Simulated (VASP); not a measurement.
# C in VASP: further runs, part 2 of 2

VASP 6.6.1. Earlier steps stand in the parts before.

## Step 3: Single point, PBE

This run uses another cell than the first one.

Input file INCAR:

```
  PREC = Accurate
  ENCUT = 520
  EDIFF = 1E-6
  ISMEAR = -1
  SIGMA = 0.03
  LREAL = False
  LASPH = True
  NELM = 120
  ALGO = Normal
  ISIF = 2
  LWAVE = False
  LCHARG = True
  LDIPOL = True
  IDIPOL = 3
  DIPOL = 0.5 0.5 0.462
  GGA = PE
  LELF = True
  LVHAR = True
  LVACPOTAV = True
  NBANDS = 8
  GGA_COMPAT = False
  NELMDL = -8
```

Input file KPOINTS:

```
regular mesh
0
Gamma
  24 24 1
```

Input file POSCAR:

```
C
1.0
    1.7253857788      0.0000000000      0.0000000000
   -0.8626928894      1.4942279158      0.0000000000
    0.0000000000      0.0000000000     23.8000000000
C
1
Direct
    0.0000000000      0.0000000000      0.4621848739
```

Potentials or basis: VASP PAW PBE potentials, release 64 (C).

Command:

```sh
> cat potpaw_PBE.64/C/POTCAR > POTCAR
> mpirun -np 1 vasp_std > vasp.out
```

OUTCAR:

```text
PREC = Accurate
   ENCUT = 520
   EDIFF = 1E-6
   ISMEAR = -1
   LREAL = False
   LASPH = True
   NELM = 120
   ISIF = 2
   GGA = PE
   NELMDL = -8

 ion  position               nearest neighbor table
   1  0.000  0.000  0.462-

  LATTYP: Found a hexagonal cell.
 ALAT       =     1.7253857788
 C/A-ratio  =    13.7940165570

  Lattice vectors:

 A1 = (   1.7253857788,   0.0000000000,   0.0000000000)
 A2 = (  -0.8626928894,   1.4942279158,   0.0000000000)
 A3 = (   0.0000000000,   0.0000000000,  23.8000000000)

Analysis of symmetry for initial positions (statically):
=====================================================================
 Subroutine PRICEL returns:
 Original cell was already a primitive cell.

 Routine SETGRP: Setting up the symmetry group for a
 hexagonal supercell.

 Subroutine GETGRP returns: Found 24 space group operations
 (whereof 12 operations were pure point group operations)
 out of a pool of 24 trial point group operations.

The static configuration has the point symmetry C_6v.
 The point group associated with its full space group is D_6h.

Analysis of symmetry for dynamics (positions and initial velocities):
=====================================================================
 Subroutine PRICEL returns:
 Original cell was already a primitive cell.

 Routine SETGRP: Setting up the symmetry group for a
 hexagonal supercell.

 Subroutine GETGRP returns: Found 24 space group operations
 (whereof 12 operations were pure point group operations)
 out of a pool of 24 trial point group operations.

The dynamic configuration has the point symmetry C_6v.
 The point group associated with its full space group is D_6h.

 Subroutine INISYM returns: Found 24 space group operations
 (whereof 12 operations are pure point group operations),
 and found     1 'primitive' translations

----------------------------------------------------------------------------------------

                                     Primitive cell

[... 110 lines left out ...]
  Fermi-wavevector in a.u.,A,eV,Ry     =   0.658873  1.245089  5.906468  0.434113
  Thomas-Fermi vector in A             =   1.730831
   LORBIT       =      0    0 simple, 1 ext, 2 COOP (PROOUT), +10 PAW based schemes
   GGA     = PE    functional components
[... 5 lines left out ...]
 non-spin polarized calculation
  energy-cutoff  :      520.00
  volume of cell :       61.36
 maximum number of plane-waves:      1697
 NGX is ok and might be reduce to    14
   NGX =  7   NGY =  7   NGZ = 89

 dipolmoment           0.000000      0.000000     -0.000012 electrons x Angstroem

 number of electron       4.0000000 magnetization

 dipolmoment           0.000000      0.000000      0.000000 electrons x Angstroem

 Free energy of the ion-electron system (eV)
  ---------------------------------------------------
  ext. energy  EPLUGINS =         0.00000000
  ---------------------------------------------------
  free energy    TOTEN  =        -5.28620463 eV

  energy without entropy =       -5.28453619  energy(sigma->0) =       -5.28537041

 E-fermi :  -2.6487     XC(G=0):  -1.9069

 val. band max:       -2.6903491201   @ k =   0.2500   0.2500   0.0000
 cond. band min:      -2.6162410687   @ k =   0.2917   0.1667   0.0000
 fundamental gap:      0.0741080514
 Fermi energy:        -2.6487159417

 k-point     1 :       0.0000    0.0000    0.0000
  band No.  band energies     occupation
      1     -23.8968      2.00000
      2     -11.2215      2.00000
      3       0.2493      0.00000
      4       1.1878      0.00000
      5       1.4834      0.00000
      6       2.0621      0.00000
      7       2.3906      0.00000
      8       3.5160      0.00000
[... 243 lines left out ...]
 k-point    24 :       0.4583    0.0417    0.0000
  band No.  band energies     occupation
      1     -13.8392      2.00000
      2      -7.5965      2.00000
      3      -0.4940      0.00000
      4       6.3411      0.00000
      5      11.0413      0.00000
      6      15.5973      0.00000
      7      16.8108      0.00000
      8      17.0306      0.00000

 [... further k-points ...]

------------------------ aborting loop because EDIFF is reached ----------------------------------------

  FORCE on cell =-STRESS in cart. coord.  units (eV):
  Direction    XX          YY          ZZ          XY          YZ          ZX
  --------------------------------------------------------------------------------------
  -------------------------------------------------------------------------------------
  Total       -0.0101382     -0.0101382     -0.0060843      0.0000000      0.0000000      0.0000000
  in kB       -0.2647241     -0.2647241     -0.1588704      0.0000000      0.0000000      0.0000000
  external PRESSURE =      -0.2294396 kB  Pullay stress =       0.0000000 kB

 VOLUME and BASIS-vectors are now :
 -----------------------------------------------------------------------------
  energy-cutoff  :      520.00
  volume of cell :       61.36
      direct lattice vectors                 reciprocal lattice vectors
     1.725385779  0.000000000  0.000000000     0.579580528  0.334620974  0.000000000
    -0.862692889  1.494227916  0.000000000     0.000000000  0.669241947  0.000000000
     0.000000000  0.000000000 23.800000000     0.000000000  0.000000000  0.042016807

 POSITION                                       TOTAL-FORCE (eV/Angst)
 -----------------------------------------------------------------------------------
      0.00000      0.00000     11.00000        -0.000000     -0.000000      0.000000
 -----------------------------------------------------------------------------------
    total drift:                               -0.000000     -0.000000     -0.000002

  FREE ENERGIE OF THE ION-ELECTRON SYSTEM (eV)
  ---------------------------------------------------
  free  energy   TOTEN  =        -5.2862046259 eV

  energy  without entropy=       -5.2845361918  energy(sigma->0) =       -5.28537041

 vacuum level on the upper side and lower side of the slab         1.419         1.419
```

stdout:

```text
POSCAR found type information on POSCAR C
 POSCAR found :  1 types and       1 ions
 scaLAPACK will be used
 LDA part: xc-table for (Slater+PW92), standard interpolation
 POSCAR, INCAR and KPOINTS ok, starting setup
 FFT: planning ... GRIDC
 FFT: planning ... GRID_SOFT
 FFT: planning ... GRID
 WAVECAR not read
 entering main loop
 -----------------------------------------------------------------------------
|                                                                             |
|           W    W    AA    RRRRR   N    N  II  N    N   GGGG   !!!           |
|           W    W   A  A   R    R  NN   N  II  NN   N  G    G  !!!           |
|           W    W  A    A  R    R  N N  N  II  N N  N  G       !!!           |
|           W WW W  AAAAAA  RRRRR   N  N N  II  N  N N  G  GGG   !            |
|           WW  WW  A    A  R   R   N   NN  II  N   NN  G    G                |
|           W    W  A    A  R    R  N    N  II  N    N   GGGG   !!!           |
|                                                                             |
|     Did not find any points to average over, which means that no vacuum     |
|     field-free region was found. Please increase the size of  your cell     |
|     in the dimension of the dipole correction to obtain accurate            |
|     workfunction values.                                                    |
|                                                                             |
 -----------------------------------------------------------------------------
```

Wall time 28 s (1 thread of Intel Xeon Platinum 8559C (Emerald Rapids), shared host); peak memory 0.17 GiB.

Results:

```
Free energy            : -5.2862 eV
Band gap on the k mesh : zero (bands 2 and 3 overlap by 0.80 eV)
```

Levels at points of the mesh, in eV from the Fermi level:
```tsv
k point	band 1	band 2	band 3	band 4	band 5
(0.00, 0.00, 0.00)	-21.25	-8.57	2.90	3.84	4.13
(0.50, 0.00, 0.00)	-11.11	-5.18	2.21	9.38	13.49
```

## Step 4: Relaxation of cell and atoms, PBE

This run uses another cell than the first one.

Input file INCAR:

```
PREC = Accurate
ENCUT = 600
EDIFF = 1E-7
ISMEAR = -1
SIGMA = 0.03
LREAL = False
LASPH = True
NELM = 120
ALGO = Normal
ISIF = 3
LWAVE = False
LCHARG = False
LDIPOL = True
IDIPOL = 3
DIPOL = 0.5 0.5 0.462
GGA = PE
IBRION = 2
NSW = 32
EDIFFG = -0.01
GGA_COMPAT = False
NELMIN = 4
NELMDL = -8
```

Input file KPOINTS:

```
regular mesh
0
Gamma
  21 21 1
```

POSCAR, as its differences from that of step 3:

```diff
@@ -8,2 +8,2 @@
 Direct
-    0.0000000000      0.0000000000      0.4621848739
+    0.0000000000      0.0000000000      0.4621848740
```

Command:

```sh
> cat potpaw_PBE.64/C/POTCAR > POTCAR
> mpirun -np 1 vasp_std > vasp.out
```

It took 2.7 min on 1 thread of Intel Xeon Platinum 8559C (Emerald Rapids), shared host; peak memory 0.18 GiB.

The run converged. Its results:

```
Free energy                           : -5.2958 eV
Relaxed cell                          : a = 1.712 Å, b = 1.712 Å, c = 11.983 Å, α = 90.00°, β = 90.00°, γ = 120.00°
Space group after relaxing (to 0.1 Å) : P6/mmm (No. 191)
Energy gained by relaxing             : 6.6 meV/atom
Ionic steps                           : 15
Band gap on the k mesh                : zero (bands 2 and 3 overlap by 1.26 eV)
```

Step by step:
```csv
step,energy change (eV),largest force (eV/Å),pressure (GPa),volume (Å³)
1,0.0000,0.0000,-0.41,61.36
2,-0.0014,0.0000,0.25,59.97
3,-0.0019,0.0000,0.00,60.41
4,-0.0019,0.0000,-0.01,60.43
5,-0.0019,0.0000,-0.01,60.39
6,-0.0019,0.0000,-0.01,60.27
7,-0.0020,0.0000,-0.01,60.04
8,-0.0021,0.0000,-0.01,59.57
9,-0.0024,0.0000,-0.01,58.63
10,-0.0029,0.0000,-0.01,56.75
11,-0.0040,0.0000,-0.01,53.00
12,-0.0056,0.0000,0.02,45.49
13,-0.0066,0.0000,0.11,30.51
14,-0.0066,0.0000,-0.12,30.36
15,-0.0066,0.0000,-0.01,30.43
```

Final structure:
```xyz
1
Lattice="1.7125 0.0000 0.0000 -0.8562 1.4831 0.0000 0.0000 0.0000 11.9833" Properties=species:S:1:pos:R:3 pbc="T T T"
C     0.0000    0.0000    5.5385
```

Levels at points of the mesh, in eV from the Fermi level:
| k point | band 1 | band 2 | band 3 | band 4 | band 5 | band 6 |
| --- | --- | --- | --- | --- | --- | --- |
| (0.00, 0.00, 0.00) | -21.38 | -8.58 | 3.03 | 4.32 | 5.13 | 8.33 |

Caveat: the volume moved by over 15 % at a fixed basis, so the end points are rough.

## Step 5: Overview

| task | cell | k mesh | cutoff (eV) | gap on the mesh (eV) |
| --- | --- | --- | --- | --- |
| single point | a = 1.713, b = 1.713, c = 23.800 Å, angles 90.0, 90.0, 120.0°, 1 atom | 21 × 21 × 1 | 520 | none |
| single point | a = 1.725, b = 1.725, c = 23.800 Å, angles 90.0, 90.0, 120.0°, 1 atom | 24 × 24 × 1 | 520 | none |
| relaxation of cell and atoms | relaxed from a = 1.725, b = 1.725, c = 23.800 Å, angles 90.0, 90.0, 120.0°, 1 atom | 21 × 21 × 1 | 600 | none |

Alike in all rows: level PBE; potentials or basis VASP PAW PBE potentials, release 64 (C); no spin polarisation; smearing fermi-dirac 0.03 eV.

Caveats: the volume moved by over 15 % at a fixed basis, so the end points are rough (at least some runs).

Absolute energies hang on the potentials; compare differences alone.

The «fundamental gap» in VASP's log is the distance between the sampled levels on either side of the Fermi energy, which even a metal has on a finite mesh.

Refining the calculation:

A setting needs another look in one of the VASP runs behind these results (C, PBE, 21×21×1 mesh). ISIF = 3 relaxes the whole cell, including the vector across the vacuum. That length has no physical value to relax to, so the relaxed volume means nothing, and if the vacuum shrinks the periodic images begin to interact. Only the in-plane vectors should relax.

The run was repeated with this line in the INCAR, all else as before:

```
LATTICE_CONSTRAINTS = .TRUE. .TRUE. .FALSE.
```

|  | first run | second run |
| --- | --- | --- |
| length of the vector across the vacuum (Å) | 11.983 | 23.800 |
| relaxed length of the first cell vector (Å) | 1.712 | 1.712 |
| relaxed length of the second cell vector (Å) | 1.712 | 1.712 |

The first run's third vector and volume are artefacts of the relaxation. The in-plane vectors agree to 0.002 Å, so those stand.

Both runs used VASP 6.6.1, the later one in a build with local bug fixes that don't change this comparison. The second took 60 s on one core of an Intel Xeon Platinum 8375C, on a shared host.
